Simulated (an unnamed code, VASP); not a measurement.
**SiTe2 in two plane-wave programs**

Aim: how closely do two programs agree when they are given the same cell, functional and k mesh? The cell is taken from a series of runs on this material, whose earlier steps may have relaxed, scaled, displaced or heated it; both programs get it as it stands.

Main program and level: unnamed code; plane waves, with VASP 6.6.1 beside it; PBEsol.

**1. The starting structure**

The cell holds 3 atoms: 1 Si and 2 Te. Its edges and angles: a = 3.927 Å, b = 3.927 Å, c = 30.424 Å, α = 90.0°, β = 90.0°, γ = 120.0°. Vacuum lies along c.

Coordinates:

```xyz
3
Lattice="3.9266 0.0000 0.0000 -1.9633 3.4005 0.0000 0.0000 0.0000 30.4240" Properties=species:S:1:pos:R:3
Si    0.0000    0.0000   10.0000
Te    0.0000    2.2670   11.5721
Te    1.9633    1.1335    8.4279
```

**2. VASP: zone-centre phonons, PBEsol**

Second derivatives magnify differences that forces hide, and they need a tight electronic threshold.

Lines of VASP's logs that name or quote its potential files are left out.

The input, INCAR:

```
SYSTEM = SiTe2
PREC = Accurate
ENCUT = 500
EDIFF = 1E-08
NELM = 120
ISMEAR = 1
SIGMA = 0.2
LREAL = .FALSE.
ALGO = Normal
GGA = PS
NBANDS = 14
LORBIT = 11
LWAVE = .FALSE.
LCHARG = .FALSE.
ISIF = 2
LDIPOL = .TRUE.
IDIPOL = 3
DIPOL = 0.5 0.5 0.329
LVHAR = .TRUE.
IBRION = 8
LASPH = .TRUE.
GGA_COMPAT = .FALSE.
NELMDL = -8
KPAR = 2
```

The input, POSCAR:

```
SiTe2
1.0
    3.9265861849      0.0000000000      0.0000000000
   -1.9632930925      3.4005233863      0.0000000000
    0.0000000000      0.0000000000     30.4240000000
Si Te
1 2
Direct
    0.0000000000      0.0000000000      0.3286878780
    0.3333333333      0.6666666667      0.3803617585
    0.6666666667      0.3333333333      0.2770139975
```

The input, KPOINTS:

```
Automatic mesh
0
Gamma
15 15 1
0 0 0
```

Potentials, in the order of the species: Si and Te (PBE family, release 64).

Launch:

```
$ mpirun -np 2 vasp_std
```

Numbers of over 12 decimals in the logs are rounded to 6 here.

The program printed:

```text
[banner, memory and clock lines left out]
running    2 mpi-ranks, on    1 nodes
 distrk:  each k-point on    1 cores,    2 groups
 distr:  one band on    1 cores,    1 groups

 POSCAR found type information on POSCAR SiTe
 POSCAR found :  2 types and       3 ions
|                                                                             |
|               ----> ADVICE to this user running VASP <----                  |
|                                                                             |
|     You enforced a specific xc type in the INCAR file but a different       |
|     [... a line on the potential file left out ...]
|     I HOPE YOU KNOW WHAT YOU ARE DOING!                                     |
|                                                                             |

 LDA part: xc-table for (Slater+PW92), standard interpolation
 POSCAR, INCAR and KPOINTS ok, starting setup
 FFT: planning ... GRIDC
 FFT: planning ... GRID_SOFT
 FFT: planning ... GRID
 WAVECAR not read
 entering main loop
       N       E                     dE             d eps       ncg     rms          rms(c)
DAV:   1     0.102253180770E+03    0.10225E+03   -0.41080E+03   756   0.717E+02
DAV:   2    -0.154509124055E+01   -0.10380E+03   -0.96837E+02  1242   0.122E+02
DAV:   3    -0.122463024687E+02   -0.10701E+02   -0.10453E+02  1020   0.485E+01
DAV:   4    -0.125797603794E+02   -0.33346E+00   -0.33269E+00  1026   0.107E+01
DAV:   5    -0.125911656828E+02   -0.11405E-01   -0.11405E-01  1252   0.213E+00
DAV:   6    -0.125913100283E+02   -0.14435E-03   -0.14435E-03  1090   0.202E-01
DAV:   7    -0.125913157303E+02   -0.57020E-05   -0.57016E-05  1252   0.368E-02
DAV:   8    -0.125913158328E+02   -0.10252E-06   -0.10274E-06  1124   0.404E-03    0.809E+00
DAV:   9    -0.125310974532E+02    0.60218E-01   -0.34271E-02  1014   0.110E+00    0.455E+00
DAV:  10    -0.125034324486E+02    0.27665E-01   -0.53898E-02  1020   0.129E+00    0.316E-01
DAV:  11    -0.125035049617E+02   -0.72513E-04   -0.50120E-03   972   0.425E-01    0.265E-01
DAV:  12    -0.125034658619E+02    0.39100E-04   -0.44796E-04  1178   0.128E-01    0.124E-01
DAV:  13    -0.125033593727E+02    0.10649E-03   -0.33529E-04   990   0.107E-01    0.101E-01
DAV:  14    -0.125033902281E+02   -0.30855E-04   -0.34323E-05   936   0.356E-02    0.362E-02
[...]
DAV:  22    -0.125035765277E+02   -0.25340E-05   -0.45789E-08   962   0.531E-04    0.546E-04
DAV:  23    -0.125035778544E+02   -0.13267E-05   -0.74591E-09   892   0.316E-04    0.967E-04
DAV:  24    -0.125035785555E+02   -0.70117E-06   -0.12090E-08   880   0.284E-04    0.298E-04
DAV:  25    -0.125035789402E+02   -0.38470E-06   -0.15910E-09   812   0.163E-04    0.191E-04
DAV:  26    -0.125035791490E+02   -0.20872E-06   -0.58704E-10   714   0.102E-04    0.332E-05
DAV:  27    -0.125035792244E+02   -0.75464E-07    0.32999E-10   708   0.560E-05    0.259E-05
DAV:  28    -0.125035792474E+02   -0.22945E-07    0.81398E-10   702   0.302E-05    0.439E-06
DAV:  29    -0.125035792539E+02   -0.64824E-08    0.89779E-10   684   0.157E-05
   1 F= -.12503579E+02 E0= -.12503747E+02  d E =0.504679E-03
 Linear response reoptimize wavefunctions to high precision
DAV:   1    -0.125035792547E+02   -0.80934E-09    0.92751E-10   720   0.736E-06
DAV:   2    -0.125035792547E+02   -0.12278E-10    0.92625E-10   762   0.357E-06
 Linear response DOF=           4
 Linear response progress:
  Degree of freedom:   1/  4
       N       E                     dE             d eps       ncg     rms          rms(c)
RMM:   1    -0.191745667712E-01   -0.19175E-01    0.14925E-02  4381   0.841E-01
RMM:   2    -0.165970944696E-01    0.25775E-02   -0.15060E-03  2876   0.217E-01    0.929E-02
RMM:   3    -0.166146928442E-01   -0.17598E-04   -0.65691E-05  2878   0.513E-02    0.533E-02
RMM:   4    -0.166526041002E-01   -0.37911E-04   -0.17197E-05  2916   0.236E-02    0.486E-03
RMM:   5    -0.166453042429E-01    0.72999E-05   -0.96079E-07  3149   0.595E-03    0.204E-03
RMM:   6    -0.166380229957E-01    0.72812E-05   -0.13816E-07  3112   0.203E-03    0.675E-04
RMM:   7    -0.166389767165E-01   -0.95372E-06   -0.14188E-08  3115   0.772E-04    0.259E-04
RMM:   8    -0.166395637137E-01   -0.58700E-06   -0.94800E-09  3156   0.235E-04    0.435E-05
RMM:   9    -0.166396748123E-01   -0.11110E-06   -0.38544E-10  3024   0.126E-04    0.298E-05
RMM:  10    -0.166396687541E-01    0.60583E-08   -0.18896E-09  3305   0.364E-05    0.340E-06
 first order change of Fermi-energy  -0.26403E-03
 force on displaced ion       1 direction 1 :  -3.249   0.000   0.000
 Linear response progress:
  Degree of freedom:   2/  4
       N       E                     dE             d eps       ncg     rms          rms(c)
RMM:   1    -0.312587007727E-01   -0.31259E-01    0.11446E-02  1853   0.838E-01
RMM:   2    -0.292495426392E-01    0.20092E-02   -0.15850E-03  1279   0.221E-01    0.210E-01
RMM:   3    -0.266346024570E-01    0.26149E-02   -0.47360E-03  1513   0.191E-01    0.138E-01
RMM:   4    -0.258422129018E-01    0.79239E-03   -0.40426E-04  1237   0.798E-02    0.586E-02
RMM:   5    -0.257938958549E-01    0.48317E-04   -0.89077E-05  1280   0.437E-02    0.195E-02
RMM:   6    -0.258068205453E-01   -0.12925E-04   -0.23349E-06  1336   0.971E-03    0.180E-02
RMM:   7    -0.258528037337E-01   -0.45983E-04   -0.64883E-06  1380   0.116E-02    0.984E-03
RMM:   8    -0.258601597072E-01   -0.73560E-05   -0.57661E-07  1349   0.341E-03    0.477E-03
RMM:   9    -0.258698181978E-01   -0.96585E-05   -0.54415E-07  1379   0.285E-03    0.277E-03
RMM:  10    -0.258747190300E-01   -0.49008E-05   -0.21863E-07  1442   0.140E-03    0.296E-03
RMM:  11    -0.258798021457E-01   -0.50831E-05   -0.18423E-07  1390   0.112E-03    0.131E-03
RMM:  12    -0.258800487955E-01   -0.24665E-06   -0.35623E-08  1362   0.477E-04    0.278E-04
RMM:  13    -0.258803425003E-01   -0.29370E-06   -0.34876E-08  1422   0.393E-04    0.256E-04
RMM:  14    -0.258801476518E-01    0.19485E-06   -0.49173E-08  1461   0.316E-04    0.332E-05
RMM:  15    -0.258798264047E-01    0.32125E-06   -0.91038E-08  1488   0.149E-04    0.790E-05
RMM:  16    -0.258793311930E-01    0.49521E-06   -0.85098E-08  1481   0.151E-04    0.151E-05
RMM:  17    -0.258790923173E-01    0.23888E-06   -0.13729E-07  1485   0.473E-05    0.680E-06
RMM:  18    -0.258789059741E-01    0.18634E-06   -0.57190E-08  1435   0.268E-05    0.104E-05
RMM:  19    -0.258788679680E-01    0.38006E-07   -0.41853E-08  1295   0.922E-06    0.362E-06
RMM:  20    -0.258788489176E-01    0.19050E-07   -0.77691E-09  1229   0.708E-06    0.279E-06
RMM:  21    -0.258788505951E-01   -0.16775E-08   -0.63163E-09   917   0.381E-06    0.145E-06
 first order change of Fermi-energy   0.23911E-01
 force on displaced ion       1 direction 3 :   0.000  -0.000  -5.169
 Linear response progress:
  Degree of freedom:   3/  4
       N       E                     dE             d eps       ncg     rms          rms(c)
RMM:   1    -0.425257556653E-01   -0.42526E-01    0.40847E-02  7607   0.105E+00
RMM:   2    -0.422826418164E-01    0.24311E-03   -0.22288E-03  5121   0.287E-01    0.730E-02
RMM:   3    -0.423390190551E-01   -0.56377E-04   -0.15282E-04  5100   0.723E-02    0.515E-02
RMM:   4    -0.424125008266E-01   -0.73482E-04   -0.24799E-05  5322   0.298E-02    0.153E-02
RMM:   5    -0.424384096904E-01   -0.25909E-04   -0.20513E-06  5479   0.970E-03    0.394E-03
RMM:   6    -0.424327473888E-01    0.56623E-05   -0.10973E-06  5546   0.287E-03    0.566E-04
RMM:   7    -0.424320018777E-01    0.74551E-06   -0.55292E-08  5801   0.842E-04    0.262E-04
RMM:   8    -0.424327194244E-01   -0.71755E-06    0.11207E-07  5542   0.347E-04    0.593E-05
RMM:   9    -0.424327864841E-01   -0.67060E-07    0.17654E-08  5904   0.111E-04    0.286E-05
RMM:  10    -0.424327673410E-01    0.19143E-07   -0.49376E-09  5425   0.536E-05    0.690E-06
RMM:  11    -0.424327802966E-01   -0.12956E-07   -0.71785E-09  5814   0.235E-05    0.352E-06
RMM:  12    -0.424328045978E-01   -0.24301E-07   -0.23265E-09  5810   0.106E-05    0.106E-06
RMM:  13    -0.424328034083E-01    0.11894E-08    0.54636E-09  5353   0.589E-06    0.318E-07
 first order change of Fermi-energy   0.48151E-05
 force on displaced ion       2 direction 1 :  -2.041   0.000   0.001
 Linear response progress:
  Degree of freedom:   4/  4
       N       E                     dE             d eps       ncg     rms          rms(c)
RMM:   1    -0.831132499785E-01   -0.83113E-01    0.83917E-02  2149   0.133E+00
RMM:   2    -0.733718322072E-01    0.97414E-02   -0.57238E-03  1337   0.473E-01    0.176E-01
RMM:   3    -0.708458668618E-01    0.25260E-02   -0.55987E-03  1447   0.241E-01    0.123E-01
RMM:   4    -0.700233591844E-01    0.82251E-03   -0.43738E-04  1242   0.910E-02    0.553E-02
RMM:   5    -0.700012326922E-01    0.22126E-04   -0.10015E-04  1291   0.419E-02    0.247E-02
RMM:   6    -0.700710525492E-01   -0.69820E-04   -0.97569E-06  1348   0.145E-02    0.150E-02
RMM:   7    -0.701859966349E-01   -0.11494E-03   -0.81820E-06  1405   0.118E-02    0.286E-03
RMM:   8    -0.701954897671E-01   -0.94931E-05   -0.44594E-07  1352   0.313E-03    0.208E-03
RMM:   9    -0.702512254659E-01   -0.55736E-04   -0.13941E-06  1351   0.412E-03    0.745E-04
RMM:  10    -0.702728945661E-01   -0.21669E-04   -0.43949E-07  1393   0.197E-03    0.505E-04
RMM:  11    -0.702889103096E-01   -0.16016E-04   -0.85474E-07  1385   0.232E-03    0.246E-04
RMM:  12    -0.702884842869E-01    0.42602E-06   -0.24878E-08  1425   0.494E-04    0.209E-04
RMM:  13    -0.702900049898E-01   -0.15207E-05   -0.29169E-07  1436   0.111E-03    0.128E-04
RMM:  14    -0.702898754936E-01    0.12950E-06    0.10114E-07  1484   0.359E-04    0.664E-05
RMM:  15    -0.702879643641E-01    0.19111E-05   -0.43462E-08  1471   0.512E-04    0.631E-05
RMM:  16    -0.702878295788E-01    0.13479E-06   -0.74609E-08  1442   0.801E-05    0.359E-05
RMM:  17    -0.702870135796E-01    0.81600E-06   -0.13044E-08  1457   0.841E-05    0.159E-05
RMM:  18    -0.702868395927E-01    0.17399E-06   -0.32412E-08  1459   0.335E-05    0.141E-05
RMM:  19    -0.702867784106E-01    0.61182E-07   -0.64744E-09  1407   0.233E-05    0.630E-06
RMM:  20    -0.702867780820E-01    0.32860E-09   -0.14639E-08  1300   0.958E-06    0.379E-06
 first order change of Fermi-energy   0.11019E+01
 force on displaced ion       2 direction 3 :  -0.000   0.000  -9.386
 Linear response finished
```

Hardware: 2 MPI ranks of Intel Xeon Platinum 8259CL at 2.50GHz (Skylake/Cascade Lake), shared host.

Parts of OUTCAR (step 2):

```text
ion  position               nearest neighbor table
   1  0.000  0.000  0.329-   3 2.76   2 2.76   3 2.76   2 2.76   3 2.76   2 2.76
   2  0.333  0.667  0.380-   1 2.76   1 2.76   1 2.76
   3  0.667  0.333  0.277-   1 2.76   1 2.76   1 2.76

  LATTYP: Found a hexagonal cell.
 ALAT       =     3.9265861849
 C/A-ratio  =     7.7482063470

 Subroutine GETGRP returns: Found 12 space group operations
 (whereof  6 operations were pure point group operations)

The static configuration has the point symmetry C_3v.
 The point group associated with its full space group is D_3d.

 Found     27 irreducible k-points:

   k-points           NKPTS =     27   k-points in BZ     NKDIM =     27   number of bands    NBANDS=     14

   dimension x,y,z NGX =    30 NGY =   30 NGZ =  224
   dimension x,y,z NGXF=    60 NGYF=   60 NGZF=  448

   ENCUT  =  500.0 eV  36.75 Ry    6.06 a.u.   7.16  7.16 55.47*2*pi/ulx,y,z

   NELECT =      16.0000    total number of electrons

 k-points in reciprocal lattice and weights: Automatic mesh
   0.00000000  0.00000000  0.00000000       0.004
   0.06666667  0.00000000  0.00000000       0.027
   0.13333333  0.00000000  0.00000000       0.027
   0.20000000  0.00000000  0.00000000       0.027
   0.26666667  0.00000000  0.00000000       0.027
   0.33333333  0.00000000  0.00000000       0.027
   0.40000000  0.00000000  0.00000000       0.027
   0.46666667  0.00000000  0.00000000       0.027
   0.06666667  0.06666667  0.00000000       0.027
[...]
0.33333333  0.26666667  0.00000000       0.053
   0.33333333  0.33333333  0.00000000       0.009

 dipolmoment           0.000000      0.000000      0.000000 electrons x Angstroem

 average (electrostatic) potential at core
       1 -92.7793       2 -96.7785       3 -96.7785

  Total       -3.1150458     -3.1150458      0.0802253      0.0000000      0.0000000      0.0000000
  in kB      -12.2856405    -12.2856405      0.3164062      0.0000000      0.0000000      0.0000000
  external PRESSURE =      -8.0849583 kB  Pullay stress =       0.0000000 kB

  energy-cutoff  :      500.00
  volume of cell :      406.23
      direct lattice vectors                 reciprocal lattice vectors
     3.926586185  0.000000000  0.000000000     0.254674150  0.147036189  0.000000000
    -1.963293093  3.400523386  0.000000000     0.000000000  0.294072378  0.000000000
     0.000000000  0.000000000 30.424000000     0.000000000  0.000000000  0.032868788

 POSITION                                       TOTAL-FORCE (eV/Angst)
 -----------------------------------------------------------------------------------
      0.00000      0.00000     10.00000         0.000000      0.000000      0.000000
     -0.00000      2.26702     11.57213         0.000000     -0.000000      0.026853
      1.96329      1.13351      8.42787        -0.000000      0.000000     -0.026853
 -----------------------------------------------------------------------------------
    total drift:                                0.000000     -0.000000      0.000006

 Eigenvectors and eigenvalues of the dynamical matrix
 ----------------------------------------------------

   1 f  =    8.356192 THz    52.503504 2PiTHz  278.732570 cm-1    34.558419 meV
             X         Y         Z           dx          dy          dz
      0.000000  0.000000 10.000000    -0.000000   -0.000000    0.820353
     -0.000000  2.267016 11.572126     0.000000    0.000000   -0.404365
      1.963293  1.133508  8.427874     0.000000    0.000000   -0.404365

   2 f  =    5.604068 THz    35.211398 2PiTHz  186.931591 cm-1    23.176553 meV
             X         Y         Z           dx          dy          dz
      0.000000  0.000000 10.000000    -0.482422    0.817057   -0.000000
     -0.000000  2.267016 11.572126     0.113510   -0.192247    0.000000
      1.963293  1.133508  8.427874     0.113510   -0.192247   -0.000000

   3 f  =    5.604068 THz    35.211398 2PiTHz  186.931591 cm-1    23.176553 meV
             X         Y         Z           dx          dy          dz
      0.000000  0.000000 10.000000     0.817057    0.482422   -0.000000
     -0.000000  2.267016 11.572126    -0.192247   -0.113510    0.000000
      1.963293  1.133508  8.427874    -0.192247   -0.113510   -0.000000

   4 f  =    4.154402 THz    26.102876 2PiTHz  138.575924 cm-1    17.181217 meV
             X         Y         Z           dx          dy          dz
      0.000000  0.000000 10.000000     0.000000    0.000000   -0.000000
     -0.000000  2.267016 11.572126    -0.000000   -0.000000   -0.707107
      1.963293  1.133508  8.427874     0.000000    0.000000    0.707107

   5 f  =    2.164887 THz    13.602384 2PiTHz   72.212845 cm-1     8.953248 meV
             X         Y         Z           dx          dy          dz
      0.000000  0.000000 10.000000     0.000000   -0.000000    0.000000
     -0.000000  2.267016 11.572126     0.359526   -0.608885    0.000000
      1.963293  1.133508  8.427874    -0.359526    0.608885    0.000000

   6 f  =    2.164887 THz    13.602384 2PiTHz   72.212845 cm-1     8.953248 meV
             X         Y         Z           dx          dy          dz
      0.000000  0.000000 10.000000     0.000000   -0.000000   -0.000000
     -0.000000  2.267016 11.572126     0.608885    0.359526   -0.000000
      1.963293  1.133508  8.427874    -0.608885   -0.359526    0.000000

   7 f/i=    0.005119 THz     0.032163 2PiTHz    0.170750 cm-1     0.021170 meV
             X         Y         Z           dx          dy          dz
      0.000000  0.000000 10.000000    -0.285230   -0.135392   -0.000000
     -0.000000  2.267016 11.572126    -0.606118   -0.287711   -0.000000
      1.963293  1.133508  8.427874    -0.606118   -0.287711   -0.000000

   8 f/i=    0.005119 THz     0.032163 2PiTHz    0.170750 cm-1     0.021170 meV
             X         Y         Z           dx          dy          dz
      0.000000  0.000000 10.000000    -0.135392    0.285230    0.000000
     -0.000000  2.267016 11.572126    -0.287711    0.606118    0.000000
      1.963293  1.133508  8.427874    -0.287711    0.606118    0.000000

   9 f/i=    2.479529 THz    15.579341 2PiTHz   82.708190 cm-1    10.254504 meV
             X         Y         Z           dx          dy          dz
      0.000000  0.000000 10.000000    -0.000000    0.000000   -0.571858
     -0.000000  2.267016 11.572126    -0.000000    0.000000   -0.580077
      1.963293  1.133508  8.427874    -0.000000    0.000000   -0.580077

 ELASTIC MODULI CONTR FROM IONIC RELAXATION (kBar)
 Direction    XX          YY          ZZ          XY          YZ          ZX
 --------------------------------------------------------------------------------
 XX         -16.9585    -12.6314    -50.4480      0.0000      6.0163     -0.0000
 YY         -12.6314    -16.9585    -50.4480      0.0000     -6.0163      0.0000
 ZZ         -50.4480    -50.4480   -172.0179      0.0000      0.0000      0.0000
 XY           0.0000      0.0000      0.0000     -2.1635      0.0000     12.1068
 YZ           6.0163     -6.0163      0.0000      0.0000    -16.7301      0.0000
 ZX          -0.0000      0.0000      0.0000     12.1068      0.0000    -67.7468
 --------------------------------------------------------------------------------

 vacuum level on the upper side and lower side of the slab         2.293         2.293
```

Energies printed during the response cycles are not total energies of the cell. The PAW data sets were made with PBE, which is usual practice but a small mismatch for other functionals.

**Going back: the dipole correction in a response run**

The input of VASP's phonon run in step 2 combines linear response (IBRION = 8) with the dipole correction (LDIPOL). VASP doesn't warn of that, but in this version the combination can spoil the modes that move atoms along the normal. The modes show it: a free slab can be moved in any direction at no cost, so three of them must be zero, yet only two lie within 10 cm⁻¹ of zero.

The rerun leaves the dipole correction out. Changes to INCAR:

```diff
-LDIPOL = .TRUE.
-IDIPOL = 3
-DIPOL = 0.5 0.5 0.329
-LVHAR = .TRUE.
-KPAR = 2
+KPAR = 8
```

KPAR shares the k points among the ranks. The runs side by side:

| run | LDIPOL |
| --- | --- |
| first run | on |
| rerun | off |
| finite displacements | on |

The modes in cm⁻¹, with imaginary ones negative and each column sorted, so that a row need not be the same vibration throughout:

| no. | first run | rerun | finite displacements |
| --- | --- | --- | --- |
| 1 | -82.7 | -0.2 | 0.0 |
| 2 | -0.2 | -0.2 | 0.0 |
| 3 | -0.2 | 0.0 | 0.0 |
| 4 | 72.2 | 72.2 | 72.4 |
| 5 | 72.2 | 72.2 | 72.4 |
| 6 | 138.6 | 138.6 | 138.5 |
| 7 | 186.9 | 186.9 | 186.8 |
| 8 | 186.9 | 186.9 | 186.8 |
| 9 | 278.7 | 306.6 | 306.6 |

Finite displacements (IBRION = 6) are an independent check, and do work with the dipole correction. Row by row, the rerun and that check differ by at most 0.2 cm⁻¹. The first run was on 2 MPI ranks of Intel Xeon Platinum 8259CL at 2.50GHz (Skylake/Cascade Lake), shared host. The new runs used another build of VASP 6.6.1, on 8 MPI ranks of AMD EPYC (Zen 4) in a virtual machine, shared host.

Row by row, the first run and the rerun differ most at no. 1 (-82.7 against -0.2 cm⁻¹) and no. 9 (278.7 against 306.6 cm⁻¹). These values supersede the first ones. Other numbers and conclusions above still rest on the first settings, and may be off too.

(Part 1 of 2 ends here.)

[Lines on the potential files, build, host, timing and source positions are cut from VASP's logs without a mark.]

[Logs are printed without paths, hosts, clocks, repeated set-up lines and the standing remarks that a program may print on its own settings, such as how far it seeks lower states.]

[Hosts, paths, dates, database ids (printed as entryN), source tags and the programs' standing remarks are cut or masked in the printed files.]

[VASP runs that did not converge can be left out without a line of their own.]
